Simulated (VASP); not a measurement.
Runs of VASP 6.6.1 on AlP. The cell holds a slab with vacuum, 16 atoms: a = 5.451 Å, b = 3.854 Å, c = 23.491 Å, α = 90.00°, β = 90.00°, γ = 90.00°. 

```csv
cell,vacuum (Å),gap on the mesh (eV),largest force (eV/Å)
"Pmn2_1, 30.85 Å³/atom",10,1.04,1.97
"Pmn2_1, 46.6 Å³/atom",22,1.04,1.97
"Pmn2_1, 38.73 Å³/atom",-,1.04,1.97
"Pmn2_1, 24.28 Å³/atom",5,(a),1.88
```

Alike in all rows: task work function; level PBEsol; potentials or basis VASP PAW PBE potentials, release 64 (Al, P); no spin polarisation; k mesh 4 × 6 × 1; cutoff (eV) 520; smearing gaussian 0.05 eV.

**Question.** Estimate the missing entries.

**Answer.** (a) 1.05.

Caveats: the PAW data sets were made with another functional, which shifts forces and pressure a little.

A k mesh can miss the band edges.

Run times: 4 timed runs behind this needed 73 s to 3.9 min of wall time each, on 8 MPI ranks of Intel Xeon Platinum 8488C (Sapphire Rapids). Launch command: `mpirun -np 8 vasp_std > vasp.out`. The hosts were shared, so the times are rough.

A closer look at the VASP input:

There is a warning in the output of one of the VASP runs behind these results (AlP, PBEsol, 4×6×1 mesh):

```
The minimum charge density times volume of the cell along the axis
of the dipole correction is larger 1E-1, which could mean that your
workfunction is not accurate as there is no field free region in
your cell. Please consider either increasing the size of your cell
along the dipole correction (vacuum dimension) or perhaps
increasing the precision of your calculation.
```

The vacuum is too thin. The density hasn't died away where the dipole correction puts its step in the potential, so the correction isn't reliable.

The run was repeated with 8 Å more vacuum around the slab, and nothing else changed.

The warning no longer appears.

|  | first run | second run |
| --- | --- | --- |
| gap on the k mesh (eV) | 1.05 | 1.04 |
| energy per atom, σ → 0 (eV) | -5.2520 | -5.2478 |
| largest force on an atom (eV/Å) | 1.877 | 1.969 |

With the change the largest force rises by 0.092 eV/Å and the energy per atom rises by 0.0042 eV. As far as this setting goes, the second run's values are the better ones. The other settings are as before, and weren't tested. A separate warning, that VASP found no points to average the vacuum level over, does appear in the second run's output, so the level should be checked against the potential. The second run is a new one, and none of those above.

Both runs used VASP 6.6.1, the later one in a build with local bug fixes that don't change this comparison. The second took 10 min on one core of an Intel Xeon Platinum 8375C, on a shared host.
